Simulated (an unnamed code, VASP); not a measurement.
## Cross-check of WS2 (Tungstenite) between VASP and the unnamed code

Aim: how closely do two programs agree when they are given the same cell, functional and k mesh? The cell is taken from a series of runs on this material, whose earlier steps may have relaxed, scaled, displaced or heated it; both programs get it as it stands.

Method: plane waves, with VASP 6.6.1 beside it; G0W0 gap at PBE, in the unnamed code.

## Step 1: The structure

Symmetry: P6_3/mmc, No. 194, hexagonal system. Conventional cell: a = 3.146 Å, b = 3.146 Å, c = 11.989 Å, α = 90.00°, β = 90.00°, γ = 120.00°. Nearest to W lie 6 S at 2.40 Å. Nearest to S lie 3 W at 2.40 Å. Farther neighbours and most contacts between anions are not listed.

Structure file:

```
W S
1.0
     3.14551    0.00000    0.00000
    -1.57275    2.72409    0.00000
     0.00000    0.00000   11.98893
W S
2 4
Direct
  0.33333 0.66667 0.25000
  0.66667 0.33333 0.75000
  0.33333 0.66667 0.61859
  0.66667 0.33333 0.11859
  0.33333 0.66667 0.88141
  0.66667 0.33333 0.38141
```

## Step 2: VASP: G0W0 gap, PBE

Quasiparticle shifts depend on high empty states and on the cores, so they are the hardest test of two PAW sets.

Lines of VASP's logs that name or quote its potential files are left out.

The run reads the wave functions of an earlier VASP run, which isn't shown here.

The input, INCAR:

```
SYSTEM = WS2
PREC = Accurate
ENCUT = 340
ISMEAR = 0
SIGMA = 0.01
LREAL = .FALSE.
GGA = PE
NBANDS = 208
LASPH = .TRUE.
ALGO = EVGW0
NELMGW = 1
ENCUTGW = 80
NOMEGA = 64
PRECFOCK = Fast
NBANDSGW = 40
LWAVE = .FALSE.
LCHARG = .FALSE.
```

The input, POSCAR:

```
WS2
1.0
    3.1455060802      0.0000000000      0.0000000000
   -1.5727530401      2.7240881732      0.0000000000
    0.0000000000      0.0000000000     11.9889250996
W S
2 4
Direct
    0.3333333333      0.6666666667      0.2500000000
    0.6666666667      0.3333333333      0.7500000000
    0.3333333333      0.6666666667      0.6185858150
    0.6666666667      0.3333333333      0.1185858150
    0.3333333333      0.6666666667      0.8814141850
    0.6666666667      0.3333333333      0.3814141850
```

The input, KPOINTS:

```
Automatic mesh
0
Gamma
6 6 2
0 0 0
```

Potentials, in the order of the species: W_sv_GW and S_GW (PBE family, release 64).

Command:

```sh
> mpirun -np 8 vasp_std
```

Numbers of over 12 decimals in the logs are rounded to 6 here.

Output:

```text
[banner, memory and clock lines left out]
running    8 mpi-ranks, on    1 nodes
 distrk:  each k-point on    8 cores,    1 groups
 distr:  one band on    1 cores,    8 groups

 POSCAR found type information on POSCAR W S
 POSCAR found :  2 types and       6 ions
|                                                                             |
|           W    W    AA    RRRRR   N    N  II  N    N   GGGG   !!!           |
|           W    W   A  A   R    R  NN   N  II  NN   N  G    G  !!!           |
|           W    W  A    A  R    R  N N  N  II  N N  N  G       !!!           |
|           W WW W  AAAAAA  RRRRR   N  N N  II  N  N N  G  GGG   !            |
|           WW  WW  A    A  R   R   N   NN  II  N   NN  G    G                |
|           W    W  A    A  R    R  N    N  II  N    N   GGGG   !!!           |
|                                                                             |
|     For optimal performance we recommend to set                             |
|       NCORE = 2 up to number-of-cores-per-socket                            |
|     NCORE specifies how many cores store one orbital (NPAR=cpu/NCORE).      |
|     This setting can greatly improve the performance of VASP for DFT.       |
|     The default, NCORE=1 might be grossly inefficient on modern             |
|     multi-core architectures or massively parallel machines. Do your [...]  |
|     Unfortunately you need to use the default for GW and RPA                |
|     calculations (for HF NCORE is supported but not extensively tested      |
|     yet).                                                                   |
|                                                                             |

|                                                                             |
|           W    W    AA    RRRRR   N    N  II  N    N   GGGG   !!!           |
|           W    W   A  A   R    R  NN   N  II  NN   N  G    G  !!!           |
|           W    W  A    A  R    R  N N  N  II  N N  N  G       !!!           |
|           W WW W  AAAAAA  RRRRR   N  N N  II  N  N N  G  GGG   !            |
|           WW  WW  A    A  R   R   N   NN  II  N   NN  G    G                |
|           W    W  A    A  R    R  N    N  II  N    N   GGGG   !!!           |
|                                                                             |
|     The default for ENCUTGWSOFT is different in this version of VASP.       |
|     please manually set ENCUTGWSOFT =80 in the INCAR file.                  |
|                                                                             |

 LDA part: xc-table for (Slater+PW92), standard interpolation
 found WAVECAR, reading the header
 POSCAR, INCAR and KPOINTS ok, starting setup
 FFT: planning ... GRIDC
 FFT: planning ... GRID_SOFT
 FFT: planning ... GRID
 reading WAVECAR
 the WAVECAR file was read successfully
 initial charge from wavefunction

 The Fermi energy was updated, please check that it is located mid-gap
 values below the HOMO (VB) or above the LUMO (CB) will cause erroneous energies
 E-fermi :   8.8155

 calculate exact exchange contribution
 the WAVEDER file was read successfully
|                                                                             |
|           W    W    AA    RRRRR   N    N  II  N    N   GGGG   !!!           |
|           W    W   A  A   R    R  NN   N  II  NN   N  G    G  !!!           |
|           W    W  A    A  R    R  N N  N  II  N N  N  G       !!!           |
|           W WW W  AAAAAA  RRRRR   N  N N  II  N  N N  G  GGG   !            |
|           WW  WW  A    A  R   R   N   NN  II  N   NN  G    G                |
|           W    W  A    A  R    R  N    N  II  N    N   GGGG   !!!           |
|                                                                             |
|     Automatic setting of frequency mesh for GW failed. Frequency mesh       |
|     properly not suitable for determining QP energies. Consider             |
|     increasing number of kpoints.                                           |
|                                                                             |

energies w=
    0.000    0.000    0.817    0.000    1.632    0.000    2.444    0.000
    3.251    0.000    4.050    0.000    4.842    0.000    5.625    0.000
    6.399    0.000    7.162    0.000    7.915    0.000    8.657    0.000
    9.389    0.000   10.112    0.000   10.826    0.000   11.531    0.000
   12.229    0.000   12.920    0.000   13.606    0.000   14.288    0.000
   14.967    0.000   15.645    0.000   16.322    0.000   17.001    0.000
   17.683    0.000   18.369    0.000   19.063    0.000   19.764    0.000
   20.476    0.000   21.201    0.000   21.941    0.000   22.699    0.000
   23.477    0.000   24.278    0.000   25.107    0.000   25.967    0.000
   26.862    0.000   27.797    0.000   28.777    0.000   29.810    0.000
   30.902    0.000   32.061    0.000   33.299    0.000   34.625    0.000
   36.054    0.000   37.601    0.000   39.286    0.000   41.133    0.000
   43.171    0.000   45.435    0.000   47.968    0.000   50.828    0.000
   54.087    0.000   57.838    0.000   62.206    0.000   67.361    0.000
   73.539    0.000   81.079    0.000   90.485    0.000  102.539    0.000
  118.531    0.000  140.734    0.000  173.587    0.000  227.050    0.000
 responsefunction array rank=     176
 LDA part: xc-table for (Slater+PW92), standard interpolation

 allocating   8 responsefunctions rank=   176
 shmem allocating  64 responsefunctions rank=   176
 response function shared by NCSHMEM nodes    1
 Doing            8  frequencies on each core in blocks of           64
NQ=   1    0.0000    0.0000    0.0000,
|.........|.........|.........|.........|.........|.........|.........|.........
 performed        914000 updates of chi_q(r,r)
 total number of BLAS operations        189.61 Gflops
NQ=   2    0.1667    0.0000    0.0000,
|.........|.........|.........|.........|.........|.........|.........|.........
 performed       2593000 updates of chi_q(r,r)
 total number of BLAS operations        596.47 Gflops
NQ=   3    0.3333   -0.0000    0.0000,
|.........|.........|.........|.........|.........|.........|.........|.........
 performed       4272000 updates of chi_q(r,r)
 total number of BLAS operations        966.78 Gflops
NQ=   4    0.5000   -0.0000    0.0000,
|.........|.........|.........|.........|.........|.........|.........|.........
 performed       5519000 updates of chi_q(r,r)
 total number of BLAS operations       1241.72 Gflops
NQ=   5    0.1667    0.1667    0.0000,
|.........|.........|.........|.........|.........|.........|.........|.........
 performed       7198000 updates of chi_q(r,r)
 total number of BLAS operations       1630.09 Gflops
NQ=   6    0.3333    0.1667    0.0000,
|.........|.........|.........|.........|.........|.........|.........|.........
 performed       9077000 updates of chi_q(r,r)
 total number of BLAS operations       2054.46 Gflops
NQ=   7    0.3333    0.3333    0.0000,
|.........|.........|.........|.........|.........|.........|.........|.........
 performed      10157000 updates of chi_q(r,r)
 total number of BLAS operations       2281.37 Gflops
NQ=   8    0.0000    0.0000    0.5000,
|.........|.........|.........|.........|.........|.........|.........|.........
 performed      11071000 updates of chi_q(r,r)
 total number of BLAS operations       2473.35 Gflops
NQ=   9    0.1667    0.0000    0.5000,
|.........|.........|.........|.........|.........|.........|.........|.........
 performed      12750000 updates of chi_q(r,r)
 total number of BLAS operations       2861.72 Gflops
NQ=  10    0.3333   -0.0000    0.5000,
|.........|.........|.........|.........|.........|.........|.........|.........
 performed      14429000 updates of chi_q(r,r)
 total number of BLAS operations       3241.01 Gflops
NQ=  11    0.5000   -0.0000    0.5000,
|.........|.........|.........|.........|.........|.........|.........|.........
 performed      15676000 updates of chi_q(r,r)
 total number of BLAS operations       3550.06 Gflops
NQ=  12    0.1667    0.1667    0.5000,
|.........|.........|.........|.........|.........|.........|.........|.........
 performed      17355000 updates of chi_q(r,r)
 total number of BLAS operations       3920.37 Gflops
NQ=  13    0.3333    0.1667    0.5000,
|.........|.........|.........|.........|.........|.........|.........|.........
 performed      19234000 updates of chi_q(r,r)
 total number of BLAS operations       4334.70 Gflops
NQ=  14    0.3333    0.3333    0.5000,
|.........|.........|.........|.........|.........|.........|.........|.........
 performed      20314000 updates of chi_q(r,r)
 total number of BLAS operations       4561.61 Gflops
 resolving degeneracies of screened two electron integrals

 calculate QP shifts <psi_nk| G(iteration)W_0 |psi_nk>: iteration 1
 entering main loop
```

Parts of OUTCAR (step 2):

```text
ion  position               nearest neighbor table
   1  0.333  0.667  0.250-   4 2.40   6 2.40   4 2.40   6 2.40   4 2.40   6 2.40
   2  0.667  0.333  0.750-   3 2.40   5 2.40   3 2.40   5 2.40   3 2.40   5 2.40
   3  0.333  0.667  0.619-   2 2.40   2 2.40   2 2.40
   4  0.667  0.333  0.119-   1 2.40   1 2.40   1 2.40
   5  0.333  0.667  0.881-   2 2.40   2 2.40   2 2.40
   6  0.667  0.333  0.381-   1 2.40   1 2.40   1 2.40

  LATTYP: Found a hexagonal cell.
 ALAT       =     3.1455060802
 C/A-ratio  =     3.8114455334

 Subroutine GETGRP returns: Found 24 space group operations
 (whereof 12 operations were pure point group operations)

The static configuration has the point symmetry D_3d.
 The point group associated with its full space group is D_6h.

 Found     14 irreducible k-points:

   k-points           NKPTS =     14   k-points in BZ     NKDIM =     72   number of bands    NBANDS=    208

   dimension x,y,z NGX =    20 NGY =   20 NGZ =   72
   dimension x,y,z NGXF=    40 NGYF=   40 NGZF=  144

   ENCUT  =  340.0 eV  24.99 Ry    5.00 a.u.   4.73  4.73 18.03*2*pi/ulx,y,z

   NELECT =      52.0000    total number of electrons

  energy-cutoff  :      340.00
  volume of cell :      102.73
      direct lattice vectors                 reciprocal lattice vectors
     3.145506080  0.000000000  0.000000000     0.317913866  0.183547656  0.000000000
    -1.572753040  2.724088173  0.000000000     0.000000000  0.367095313  0.000000000
     0.000000000  0.000000000 11.988925100     0.000000000  0.000000000  0.083410313

 k-points in reciprocal lattice and weights: Automatic mesh
   0.00000000  0.00000000  0.00000000       0.014
   0.16666667  0.00000000  0.00000000       0.083
   0.33333333 -0.00000000  0.00000000       0.083
   0.50000000 -0.00000000  0.00000000       0.042
   0.16666667  0.16666667  0.00000000       0.083
   0.33333333  0.16666667  0.00000000       0.167
   0.33333333  0.33333333  0.00000000       0.028
   0.00000000  0.00000000  0.50000000       0.014
   0.16666667  0.00000000  0.50000000       0.083
[...]
0.33333333  0.16666667  0.50000000       0.167
   0.33333333  0.33333333  0.50000000       0.028

 E-fermi :   8.8155

 QP shifts <psi_nk| G(iteration)W_0 |psi_nk>: iteration 1
 for sc-GW calculations column KS-energies equals QP-energies in previous step
 and V_xc(KS)=  KS-energies - (<T + V_ion + V_H > + <T+V_H+V_ion>^1  + <V_x>^1)
 k-point   1 :       0.0000    0.0000    0.0000
  band No.  KS-energies  QP-energies   sigma(KS)   V_xc(KS)     V^pw_x(r,r')   Z            occupation Imag(sigma)
    ...
     23       6.1605       6.1103     -15.3190     -15.2537     -17.1702       0.7681       2.0000       0.2071
     24       7.0267       6.9675     -14.3051     -14.2282     -15.5469       0.7710       2.0000       0.1804
     25       7.0523       6.8502     -14.1882     -13.9266     -16.3313       0.7721       2.0000       0.2107
     26       8.4065       8.4957     -15.1674     -15.2832     -15.9203       0.7705       2.0000       0.1106
     27      10.6212      11.2413     -14.0295     -14.8394     -10.5205       0.7656       0.0000      -0.2479
     28      10.6212      11.2413     -14.0295     -14.8394     -10.5205       0.7656       0.0000      -0.2479
     29      10.6269      11.3159     -14.0996     -14.9931     -10.3430       0.7711       0.0000      -0.2429
     30      10.6269      11.3159     -14.0996     -14.9931     -10.3430       0.7711       0.0000      -0.2429
    ...

 k-point   2 :       0.1667    0.0000    0.0000
  band No.  KS-energies  QP-energies   sigma(KS)   V_xc(KS)     V^pw_x(r,r')   Z            occupation Imag(sigma)
    ...
     23       5.9897       5.7654     -14.1622     -13.8702     -16.4373       0.7678       2.0000       0.2391
     24       6.9560       6.7623     -14.1536     -13.9014     -16.3290       0.7683       2.0000       0.2130
     25       7.0218       6.9841     -14.5832     -14.5342     -15.8990       0.7687       2.0000       0.1816
     26       7.4534       7.4627     -14.7404     -14.7526     -15.8891       0.7699       2.0000       0.1552
     27       9.8955      10.4404     -13.6973     -14.4022     -10.2200       0.7729       0.0000      -0.2173
     28      10.2600      10.8615     -14.0903     -14.8735     -10.6166       0.7682       0.0000      -0.2313
     29      10.4896      11.1680     -14.0459     -14.9185     -10.1406       0.7775       0.0000      -0.2428
     30      10.5958      11.2340     -14.3416     -15.1755     -10.7000       0.7654       0.0000      -0.2566
    ...

 k-point   3 :       0.3333   -0.0000    0.0000
  band No.  KS-energies  QP-energies   sigma(KS)   V_xc(KS)     V^pw_x(r,r')   Z            occupation Imag(sigma)
    ...
     23       6.0469       5.8107     -14.2003     -13.8897     -16.6813       0.7607       2.0000       0.2609
     24       6.2077       6.0854     -14.0514     -13.8926     -15.6742       0.7704       2.0000       0.2252
     25       6.2258       6.0769     -14.6826     -14.4888     -16.8776       0.7682       2.0000       0.2294
     26       6.5844       6.4998     -14.4365     -14.3267     -16.0046       0.7700       2.0000       0.2063
     27       9.9563      10.5109     -13.9954     -14.7128     -10.2931       0.7729       0.0000      -0.2319
     28      10.2114      10.8704     -14.9572     -15.8175     -11.1580       0.7660       0.0000      -0.2505
     29      10.4393      11.1162     -15.1099     -15.9958     -11.2394       0.7641       0.0000      -0.2650
     30      10.8132      11.4504     -14.4555     -15.2862     -10.5152       0.7670       0.0000      -0.2805
    ...

 k-point   4 :       0.5000   -0.0000    0.0000
  band No.  KS-energies  QP-energies   sigma(KS)   V_xc(KS)     V^pw_x(r,r')   Z            occupation Imag(sigma)
    ...
     23       6.3096       6.1045     -14.1605     -13.8939     -16.4224       0.7693       2.0000       0.2291
     24       6.5475       6.3273     -13.6059     -13.3226     -15.3178       0.7772       2.0000       0.2055
     25       6.6068       6.4375     -14.3806     -14.1610     -16.5380       0.7709       2.0000       0.2140
     26       6.7995       6.6653     -14.1441     -13.9708     -15.7206       0.7738       2.0000       0.1935
     27      10.6654      11.4058     -15.9611     -16.9358     -11.7663       0.7597       0.0000      -0.2974
     28      10.7255      11.4663     -15.9783     -16.9549     -11.7501       0.7584       0.0000      -0.3030
     29      10.8942      11.5161     -14.5283     -15.3397     -10.3448       0.7665       0.0000      -0.3018
     30      11.2736      11.9740     -15.5445     -16.4656     -11.1764       0.7605       0.0000      -0.3418
    ...

[... 4 further parts left out ...]
```

This run has no spin polarisation, so a moment on W, if there is one, isn't seen.

## Correction: the frequency grid was too coarse

Before these numbers are used, one warning in the log of VASP's run of step 2 needs an answer:

```text
 -----------------------------------------------------------------------------
|                                                                             |
|           W    W    AA    RRRRR   N    N  II  N    N   GGGG   !!!           |
|           W    W   A  A   R    R  NN   N  II  NN   N  G    G  !!!           |
|           W    W  A    A  R    R  N N  N  II  N N  N  G       !!!           |
|           W WW W  AAAAAA  RRRRR   N  N N  II  N  N N  G  GGG   !            |
|           WW  WW  A    A  R   R   N   NN  II  N   NN  G    G                |
|           W    W  A    A  R    R  N    N  II  N    N   GGGG   !!!           |
|                                                                             |
|     Automatic setting of frequency mesh for GW failed. Frequency mesh       |
|     properly not suitable for determining QP energies. Consider             |
|     increasing number of kpoints.                                           |
|                                                                             |
 -----------------------------------------------------------------------------
```

The input set NOMEGA = 64 and nothing else about the grid, which reaches 227 eV with a spacing of 0.72 eV near 10 eV. Its first step, 0.82 eV, is too large beside a starting gap of 0.82 eV. The warning suggests more k points, but the grid itself can be refined on the same mesh. A coarse grid also brings a wide broadening, because the default CSHIFT goes as OMEGAMAX/NOMEGA, and that shifts the quasiparticle levels.

The cure is more frequencies, with the end of the grid's dense part (OMEGAMAX) set by hand. CSHIFT is fixed as well, or the broadening would change with every grid. After a fresh ground state and empty bands, the GW step runs with these changes:

```diff
-NOMEGA = 64
+NOMEGA = 384
+MAXMEM = 1400
+OMEGAMAX = 30
+CSHIFT = 0.2
```

MAXMEM only caps each rank's memory. Started by `mpirun -np 8 vasp_std`, it gives these band edges in OUTCAR:

```text
 k-point   1 :       0.0000    0.0000    0.0000
  band No.  KS-energies  QP-energies   sigma(KS)   V_xc(KS)     V^pw_x(r,r')   Z            occupation Imag(sigma)
    ...
     26       8.4065       8.5153     -15.1408     -15.2832     -15.9203       0.7643       2.0000       0.0149
    ...
 k-point   5 :       0.1667    0.1667    0.0000
  band No.  KS-energies  QP-energies   sigma(KS)   V_xc(KS)     V^pw_x(r,r')   Z            occupation Imag(sigma)
    ...
     27       9.2246       9.6340     -13.4676     -13.9967     -10.0793       0.7736       0.0000      -0.0340
```

One finer run alone wouldn't show convergence, so it is part of a series:

| run | NOMEGA | OMEGAMAX (eV) | CSHIFT (eV) | spacing near 10 eV (eV) | grid warning | gap (eV) |
| --- | --- | --- | --- | --- | --- | --- |
| first run | 64 | default | default | 0.72 | yes | 1.209 |
| the same again | 64 | default | default | 0.72 | yes | 1.209 |
| test | 192 | 30 | 0.4 | 0.30 | no | 1.130 |
| test | 192 | 30 | 0.2 | 0.30 | no | 1.120 |
| rerun | 384 | 30 | 0.2 | 0.15 | no | 1.119 |

Doubling the grid from 192 to 384 points moves the gap by 2 meV, and the warning is gone. Halving the broadening from 0.4 to 0.2 eV moves it by 10 meV. The rerun is thus converged in the frequency integration to about 0.02 eV. Differences are taken before rounding. The first run was on 8 MPI ranks of AMD EPYC 9R45 (Zen 5), shared host. The new runs used another build of VASP 6.6.1, on 8 MPI ranks of AMD EPYC (Zen 3) in a virtual machine, shared host.

The quasiparticle gap on this mesh is 1.12 eV, not 1.21 eV: the first grid put it 0.09 eV (8 %) too high. The smallest direct gap goes from 2.40 to 2.31 eV. Anything else that rests on VASP's first quasiparticle levels still carries the first grid's error. Convergence in the bands, the response cutoff and the k mesh is a separate matter, which this test doesn't settle.

[end of part 1 of 2]

[Lines on the potential files, build, host, timing and source positions are cut from VASP's logs without a mark.]

[Logs are printed without paths, hosts, clocks, repeated set-up lines and the standing remarks that a program may print on its own settings, such as how far it seeks lower states.]

[Hosts, paths, dates, database ids (printed as entryN), source tags and the programs' standing remarks are cut or masked in the printed files.]
